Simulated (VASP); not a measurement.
# Mg2Si: a GW gap and what it depends on, part 2 of 2

How far does the GW correction to the gap of Mg2Si depend on the settings? The starting structure is a measured crystal structure from the Crystallography Open Database. Cell and atoms stay as given.

VASP 6.6.1.

Results so far: G0W0 (response cutoff 100 eV, 4×4×4 mesh) 0.48 eV; G0W0 (response cutoff 160 eV, 4×4×4 mesh) 0.54 eV.

## Step 4: G0W0 (response cutoff 240 eV, 4×4×4 mesh)

Level of this step: G0W0 on LDA; plane waves and PAW (Si_GW, Mg_GW) (VASP).

It reads the orbitals and their derivatives (WAVECAR and WAVEDER) of a run with the empty bands, which follows a ground-state run; neither is shown.

INCAR reads:

```
SYSTEM = Mg2Si
PREC = Accurate
ENCUT = 300
ISMEAR = 0
SIGMA = 0.01
LREAL = .FALSE.
GGA = CA
NBANDS = 544
ALGO = EVGW0
NELMGW = 1
ENCUTGW = 240
NOMEGA = 40
PRECFOCK = Fast
NBANDSGW = 12
LWAVE = .FALSE.
LCHARG = .FALSE.
```

POSCAR reads:

```
Mg2Si
1.0
    0.0000000000      3.1750000000      3.1750000000
    3.1750000000      0.0000000000      3.1750000000
    3.1750000000      3.1750000000      0.0000000000
Si Mg
1 2
Direct
    0.0000000000      0.0000000000      0.0000000000
    0.7500000000      0.7500000000      0.7500000000
    0.2500000000      0.2500000000      0.2500000000
```

KPOINTS reads:

```
Automatic mesh
0
Gamma
4 4 4
0 0 0
```

PAW data sets: Si_GW and Mg_GW (LDA family, release 64).

Started as:

```sh
$ mpirun -np 4 vasp_std
```

Log:

```text
[banner, memory and clock lines left out]
running    4 mpi-ranks, on    1 nodes
[...]
|                                                                             |
|           W    W    AA    RRRRR   N    N  II  N    N   GGGG   !!!           |
|           W    W   A  A   R    R  NN   N  II  NN   N  G    G  !!!           |
|           W    W  A    A  R    R  N N  N  II  N N  N  G       !!!           |
|           W WW W  AAAAAA  RRRRR   N  N N  II  N  N N  G  GGG   !            |
|           WW  WW  A    A  R   R   N   NN  II  N   NN  G    G                |
|           W    W  A    A  R    R  N    N  II  N    N   GGGG   !!!           |
|                                                                             |
|     The default for ENCUTGWSOFT is different in this version of VASP.       |
|     please manually set ENCUTGWSOFT =240 in the INCAR file.                 |
|                                                                             |

 LDA part: xc-table for (Slater(with rela. corr.)+CA(PZ))
[...]
total number of BLAS operations       4344.20 Gflops
NQ=   4    0.2500    0.2500    0.0000,
|.........|.........|.........|.........|.........|.........|.........|.........
 performed       2604000 updates of chi_q(r,r)
 total number of BLAS operations       6249.77 Gflops
NQ=   5    0.5000    0.2500    0.0000,
|.........|.........|.........|.........|.........|.........|.........|.........
 performed       3663000 updates of chi_q(r,r)
 total number of BLAS operations       8740.51 Gflops
NQ=   6   -0.2500    0.2500    0.0000,
|.........|.........|.........|.........|.........|.........|.........|.........
 performed       4592000 updates of chi_q(r,r)
 total number of BLAS operations      10908.33 Gflops
NQ=   7    0.5000    0.5000    0.0000,
|.........|.........|.........|.........|.........|.........|.........|.........
 performed       5155000 updates of chi_q(r,r)
 total number of BLAS operations      12146.59 Gflops
NQ=   8   -0.2500    0.5000    0.2500,
|.........|.........|.........|.........|.........|.........|.........|.........
 performed       5927000 updates of chi_q(r,r)
 total number of BLAS operations      13843.71 Gflops
 resolving degeneracies of screened two electron integrals

 calculate QP shifts <psi_nk| G(iteration)W_0 |psi_nk>: iteration 1
 entering main loop
[key lines of the parts left out:]
E-fermi :   3.4873
```

Wall time 4.5 min (4 MPI ranks of Intel Xeon Platinum 8375C at 2.90GHz (Ice Lake), shared host); peak memory 2.1 GiB.

OUTCAR, selected parts (step 4):

```text
 QP shifts <psi_nk| G(iteration)W_0 |psi_nk>: iteration 1
 for sc-GW calculations column KS-energies equals QP-energies in previous step
 and V_xc(KS)=  KS-energies - (<T + V_ion + V_H > + <T+V_H+V_ion>^1  + <V_x>^1)
 k-point   1 :       0.0000    0.0000    0.0000
  band No.  KS-energies  QP-energies   sigma(KS)   V_xc(KS)     V^pw_x(r,r')   Z            occupation Imag(sigma)
      1      -5.7077      -6.0534     -10.0567      -9.5306     -15.3537       0.6572       2.0000       0.9182
      2       3.4291       2.9825     -10.7635     -10.1478     -11.1979       0.7254       2.0000      -0.1476
      3       3.4291       2.9825     -10.7635     -10.1478     -11.1979       0.7254       2.0000      -0.1476
      4       3.4291       2.9825     -10.7635     -10.1478     -11.1979       0.7254       2.0000      -0.1476
      5       5.1591       5.3219      -8.9221      -9.1429      -4.7265       0.7374       0.0000      -0.2539
      6       5.8989       6.0508      -8.3691      -8.5760      -4.3203       0.7344       0.0000      -0.2218
      7       5.8989       6.0508      -8.3691      -8.5760      -4.3203       0.7344       0.0000      -0.2218
      8       5.8989       6.0508      -8.3691      -8.5760      -4.3203       0.7344       0.0000      -0.2218
    ...

[... 1 part as in an earlier step ...]

[... 2 further parts left out ...]
[key lines of the parts left out:]
E-fermi :   3.4873
```

G0W0 (response cutoff 240 eV, 4×4×4 mesh): the quasiparticle gap on this mesh is 0.575 eV, +0.458 eV from the LDA gap on the same points, with 544 bands.

## Step 5: GW0 with iterated eigenvalues (response cutoff 160 eV, 4×4×4 mesh)

It reads the orbitals and their derivatives (WAVECAR and WAVEDER) of a run with the empty bands, which follows a ground-state run; neither is shown.

Edit INCAR of step 4 so:

```diff
@@ -7,6 +7,6 @@
 GGA = CA
-NBANDS = 544
+NBANDS = 296
 ALGO = EVGW0
-NELMGW = 1
-ENCUTGW = 240
+NELMGW = 4
+ENCUTGW = 160
 NOMEGA = 40
```

POSCAR is that of step 4.

KPOINTS is that of step 4.

Started as:

```sh
$ mpirun -np 4 vasp_std
```

Log:

```text
[banner, memory and clock lines left out]
running    4 mpi-ranks, on    1 nodes
[...]
[... a notice as in an earlier step ...]

 LDA part: xc-table for (Slater(with rela. corr.)+CA(PZ))
 , standard interpolation
 found WAVECAR, reading the header
 POSCAR, INCAR and KPOINTS ok, starting setup
[...]
reading WAVECAR
 the WAVECAR file was read successfully
 initial charge from wavefunction
 available memory per node:    163.88 GB, setting MAXMEM to    167815

 The Fermi energy was updated, please check that it is located mid-gap
 values below the HOMO (VB) or above the LUMO (CB) will cause erroneous energies
 E-fermi :   3.4873

 calculate exact exchange contribution
 the WAVEDER file was read successfully
 [... a notice as in an earlier step ...]

energies w=
    0.000    0.000    0.280    0.000    0.558    0.000    0.832    0.000
    1.102    0.000    1.367    0.000    1.626    0.000    1.879    0.000
    2.126    0.000    2.368    0.000    2.607    0.000    2.842    0.000
[...]
total number of BLAS operations        706.53 Gflops
NQ=   4    0.2500    0.2500    0.0000,
|.........|.........|.........|.........|.........|.........|.........|.........
 performed       1414000 updates of chi_q(r,r)
 total number of BLAS operations       1009.40 Gflops
NQ=   5    0.5000    0.2500    0.0000,
|.........|.........|.........|.........|.........|.........|.........|.........
 performed       1989000 updates of chi_q(r,r)
 total number of BLAS operations       1407.52 Gflops
NQ=   6   -0.2500    0.2500    0.0000,
|.........|.........|.........|.........|.........|.........|.........|.........
 performed       2493000 updates of chi_q(r,r)
 total number of BLAS operations       1758.89 Gflops
NQ=   7    0.5000    0.5000    0.0000,
|.........|.........|.........|.........|.........|.........|.........|.........
 performed       2798000 updates of chi_q(r,r)
 total number of BLAS operations       1982.01 Gflops
NQ=   8   -0.2500    0.5000    0.2500,
|.........|.........|.........|.........|.........|.........|.........|.........
 performed       3217000 updates of chi_q(r,r)
 total number of BLAS operations       2245.09 Gflops
 resolving degeneracies of screened two electron integrals

 calculate QP shifts <psi_nk| G(iteration)W_0 |psi_nk>: iteration 4
 entering main loop
```

Wall time 4.2 min (4 MPI ranks); peak memory 1.1 GiB; 17 min of CPU time.

Parts of OUTCAR (step 5):

```text
 QP shifts <psi_nk| G(iteration)W_0 |psi_nk>: iteration 2
 k-point   1 :       0.0000    0.0000    0.0000
  band No. old QP-enery  QP-energies   sigma(KS)   T+V_ion+V_H  V^pw_x(r,r')   Z            occupation Imag(sigma)
      1      -6.0035      -6.1003      -9.9744       3.8230     -15.3537       0.6544       2.0000       0.9329
      2       3.0471       2.9865     -10.6123      13.5769     -11.1979       0.7353       2.0000      -0.1170
      3       3.0471       2.9865     -10.6123      13.5769     -11.1979       0.7353       2.0000      -0.1170
      4       3.0471       2.9865     -10.6123      13.5769     -11.1979       0.7353       2.0000      -0.1170
      5       5.3763       5.4008      -8.8926      14.3020      -4.7265       0.7392       0.0000      -0.2203
      6       6.0922       6.1158      -8.3506      14.4748      -4.3203       0.7368       0.0000      -0.2045
      7       6.0922       6.1158      -8.3506      14.4748      -4.3203       0.7368       0.0000      -0.2045
      8       6.0922       6.1158      -8.3506      14.4748      -4.3203       0.7368       0.0000      -0.2045
    ...

 QP shifts <psi_nk| G(iteration)W_0 |psi_nk>: iteration 3
 k-point   1 :       0.0000    0.0000    0.0000
  band No. old QP-enery  QP-energies   sigma(KS)   T+V_ion+V_H  V^pw_x(r,r')   Z            occupation Imag(sigma)
      1      -6.1003      -6.1283      -9.9660       3.8230     -15.3537       0.6550       2.0000       0.9363
      2       2.9865       2.9754     -10.6055      13.5769     -11.1979       0.7357       2.0000      -0.1168
      3       2.9865       2.9754     -10.6055      13.5769     -11.1979       0.7357       2.0000      -0.1168
      4       2.9865       2.9754     -10.6055      13.5769     -11.1979       0.7357       2.0000      -0.1168
      5       5.4008       5.4031      -8.8981      14.3020      -4.7265       0.7393       0.0000      -0.2204
      6       6.1158       6.1181      -8.3559      14.4748      -4.3203       0.7371       0.0000      -0.2049
      7       6.1158       6.1181      -8.3559      14.4748      -4.3203       0.7371       0.0000      -0.2049
      8       6.1158       6.1181      -8.3559      14.4748      -4.3203       0.7371       0.0000      -0.2049
    ...

 QP shifts <psi_nk| G(iteration)W_0 |psi_nk>: iteration 4
 k-point   1 :       0.0000    0.0000    0.0000
  band No. old QP-enery  QP-energies   sigma(KS)   T+V_ion+V_H  V^pw_x(r,r')   Z            occupation Imag(sigma)
      1      -6.1283      -6.1360      -9.9630       3.8230     -15.3537       0.6532       2.0000       0.9381
      2       2.9754       2.9731     -10.6046      13.5769     -11.1979       0.7360       2.0000      -0.1168
      3       2.9754       2.9731     -10.6046      13.5769     -11.1979       0.7360       2.0000      -0.1168
      4       2.9754       2.9731     -10.6046      13.5769     -11.1979       0.7360       2.0000      -0.1168
      5       5.4031       5.4025      -8.8996      14.3020      -4.7265       0.7394       0.0000      -0.2205
      6       6.1181       6.1180      -8.3568      14.4748      -4.3203       0.7372       0.0000      -0.2050
      7       6.1181       6.1180      -8.3568      14.4748      -4.3203       0.7372       0.0000      -0.2050
      8       6.1181       6.1180      -8.3568      14.4748      -4.3203       0.7372       0.0000      -0.2050
    ...

[... 3 parts as in an earlier step ...]

[... 1 further part left out ...]
[key lines of the parts left out:]
E-fermi :   3.4873
```

GW0 with iterated eigenvalues (response cutoff 160 eV, 4×4×4 mesh): the quasiparticle gap on this mesh is 0.615 eV, +0.498 eV from the LDA gap on the same points, with 296 bands.

## Step 6: The runs compared

```
                                                               run  LDA gap on the mesh (eV)  GW gap (eV)  correction (eV)  bands
                         G0W0 (response cutoff 100 eV, 4×4×4 mesh)                     0.116        0.475            0.359    148
                         G0W0 (response cutoff 160 eV, 4×4×4 mesh)                     0.116         0.54            0.424    296
                         G0W0 (response cutoff 240 eV, 4×4×4 mesh)                     0.116        0.575            0.458    544
GW0 with iterated eigenvalues (response cutoff 160 eV, 4×4×4 mesh)                     0.116        0.615            0.498    296
```

## Step 7: Results

```
gap, G0W0 (response cutoff 100 eV, 4×4×4 mesh)                          : 0.475 eV
gap, G0W0 (response cutoff 160 eV, 4×4×4 mesh)                          : 0.540 eV
gap, G0W0 (response cutoff 240 eV, 4×4×4 mesh)                          : 0.575 eV
gap, GW0 with iterated eigenvalues (response cutoff 160 eV, 4×4×4 mesh) : 0.615 eV
```

In words: The correction to the LDA gap of Mg2Si is +0.359 eV at a response cutoff of 100 eV, +0.424 eV at a response cutoff of 160 eV, +0.458 eV at a response cutoff of 240 eV. The number of bands rises with the cutoff. The quasiparticle gap is indirect in all runs, and the LDA gap on the same mesh may lie between other points, in which case the correction mixes two transitions. Iterating the eigenvalues in G raises the gap by +0.074 eV. VASP warns in its log that the frequency grid doesn't suit these quasiparticle energies and asks for more k-points, so these gaps are no firm results. From a response cutoff of 160 to 240 eV the correction still moves by +0.034 eV, so cutoff and bands aren't shown to be converged. The LDA gap along the bands, from another run on this structure, is 0.155 eV. On the 4×4×4 mesh it is 0.116 eV, lower, since the two runs differ in mesh, cutoff and data sets. Further runs on this material are not shown.

## Following up the warning on the frequency grid

The log of the run of step 4 holds a warning that should have been acted on:

```text
 -----------------------------------------------------------------------------
|                                                                             |
|           W    W    AA    RRRRR   N    N  II  N    N   GGGG   !!!           |
|           W    W   A  A   R    R  NN   N  II  NN   N  G    G  !!!           |
|           W    W  A    A  R    R  N N  N  II  N N  N  G       !!!           |
|           W WW W  AAAAAA  RRRRR   N  N N  II  N  N N  G  GGG   !            |
|           WW  WW  A    A  R   R   N   NN  II  N   NN  G    G                |
|           W    W  A    A  R    R  N    N  II  N    N   GGGG   !!!           |
|                                                                             |
|     Automatic setting of frequency mesh for GW failed. Frequency mesh       |
|     properly not suitable for determining QP energies. Consider             |
|     increasing number of kpoints.                                           |
|                                                                             |
 -----------------------------------------------------------------------------
```

The input set NOMEGA = 40 and nothing else about the grid, which reaches 268 eV with a spacing of 0.90 eV near 10 eV. Its first step, 0.28 eV, is too large beside a starting gap of 0.12 eV. The warning suggests more k points, but the grid itself can be refined on the same mesh. A coarse grid also brings a wide broadening, because the default CSHIFT goes as OMEGAMAX/NOMEGA, and that shifts the quasiparticle levels.

The rerun takes more frequencies, sets the end of the grid's dense part (OMEGAMAX), and fixes CSHIFT so that grid and broadening can be tested one at a time. After a fresh ground state and empty bands, the GW step runs with these changes:

```diff
-NOMEGA = 40
+NOMEGA = 768
+MAXMEM = 1400
+OMEGAMAX = 30
+CSHIFT = 0.2
```

MAXMEM only caps each rank's memory. Started by `mpirun -np 16 vasp_std`, it gives these band edges in OUTCAR:

```text
 k-point   1 :       0.0000    0.0000    0.0000
  band No.  KS-energies  QP-energies   sigma(KS)   V_xc(KS)     V^pw_x(r,r')   Z            occupation Imag(sigma)
    ...
      4       3.4291       3.0330     -10.6870     -10.1478     -11.1979       0.7346       2.0000       0.0126
    ...
 k-point   7 :       0.5000    0.5000    0.0000
  band No.  KS-energies  QP-energies   sigma(KS)   V_xc(KS)     V^pw_x(r,r')   Z            occupation Imag(sigma)
    ...
      5       3.5454       3.5881      -7.5547      -7.6111      -4.0485       0.7572       0.0000      -0.0451
```

All runs of the test:

| run | NOMEGA | OMEGAMAX (eV) | CSHIFT (eV) | spacing near 10 eV (eV) | grid warning | gap (eV) | wall time |
| --- | --- | --- | --- | --- | --- | --- | --- |
| first run | 40 | default | default | 0.90 | yes | 0.575 | 4.5 min |
| the same again | 40 | default | default | 0.90 | yes | 0.575 | 83 s |
| test | 192 | 30 | 0.4 | 0.12 | yes | 0.568 | 3.1 min |
| test | 192 | 30 | 0.2 | 0.12 | yes | 0.557 | 3.2 min |
| test | 384 | 30 | 0.2 | 0.06 | yes | 0.557 | 5.6 min |
| rerun | 768 | 30 | 0.2 | 0.04 | no | 0.555 | 9.1 min |

Doubling the grid from 384 to 768 points moves the gap by 2 meV, and the warning is gone. Halving the broadening from 0.4 to 0.2 eV moves it by 11 meV. That leaves about 0.02 eV of doubt from the frequency integration. The first run was on 4 MPI ranks of Intel Xeon Platinum 8375C at 2.90GHz (Ice Lake), shared host. The new runs used another build of VASP 6.6.1, on 16 MPI ranks of AMD EPYC (Zen 4) in a virtual machine, shared host.

Each of these GW runs was repeated in this way:

| run | first gap (eV) | rerun (eV) | change (eV) | direct gap (eV) | NOMEGA | last doubling (eV) | wall time, on various hosts |
| --- | --- | --- | --- | --- | --- | --- | --- |
| G0W0 on LDA, 148 bands, ENCUTGW 100 eV | 0.475 | 0.471 | -0.004 | 2.312 → 2.294 | 40 → 768 | -0.001 | 27 s (4 ranks) → 49 s (8 ranks) |
| G0W0 on LDA, 296 bands, ENCUTGW 160 eV | 0.540 | 0.530 | -0.010 | 2.329 → 2.309 | 40 → 768 | -0.001 | 62 s (4 ranks) → 2.8 min (8 ranks) |
| evGW0 on LDA, 296 bands, ENCUTGW 160 eV (step 5) | 0.615 | 0.597 | -0.017 | 2.429 → 2.403 | 40 → 768 | -0.001 | 4.2 min (4 ranks) → 19 min (8 ranks) |
| G0W0 on LDA, 544 bands, ENCUTGW 240 eV (step 4) | 0.575 | 0.555 | -0.020 | 2.339 → 2.311 | 40 → 768 | -0.002 | 4.5 min (4 ranks) → 9.1 min (16 ranks) |

The largest change is 0.020 eV, so the coarse grid happened to matter little for the gaps themselves, which only the reruns could show. Differences between these gaps change by up to 0.015 eV. Convergence in the bands, the response cutoff and the k mesh is a separate matter, which this test doesn't settle.

[Lines on the potential files, build, host, timing and source positions are cut from VASP's logs without a mark.]

[Logs are printed without paths, hosts, clocks, repeated set-up lines and the standing remarks that a program may print on its own settings, such as how far it seeks lower states.]

[Hosts, paths, dates, database ids (printed as entryN), source tags and the programs' standing remarks are cut or masked in the printed files.]
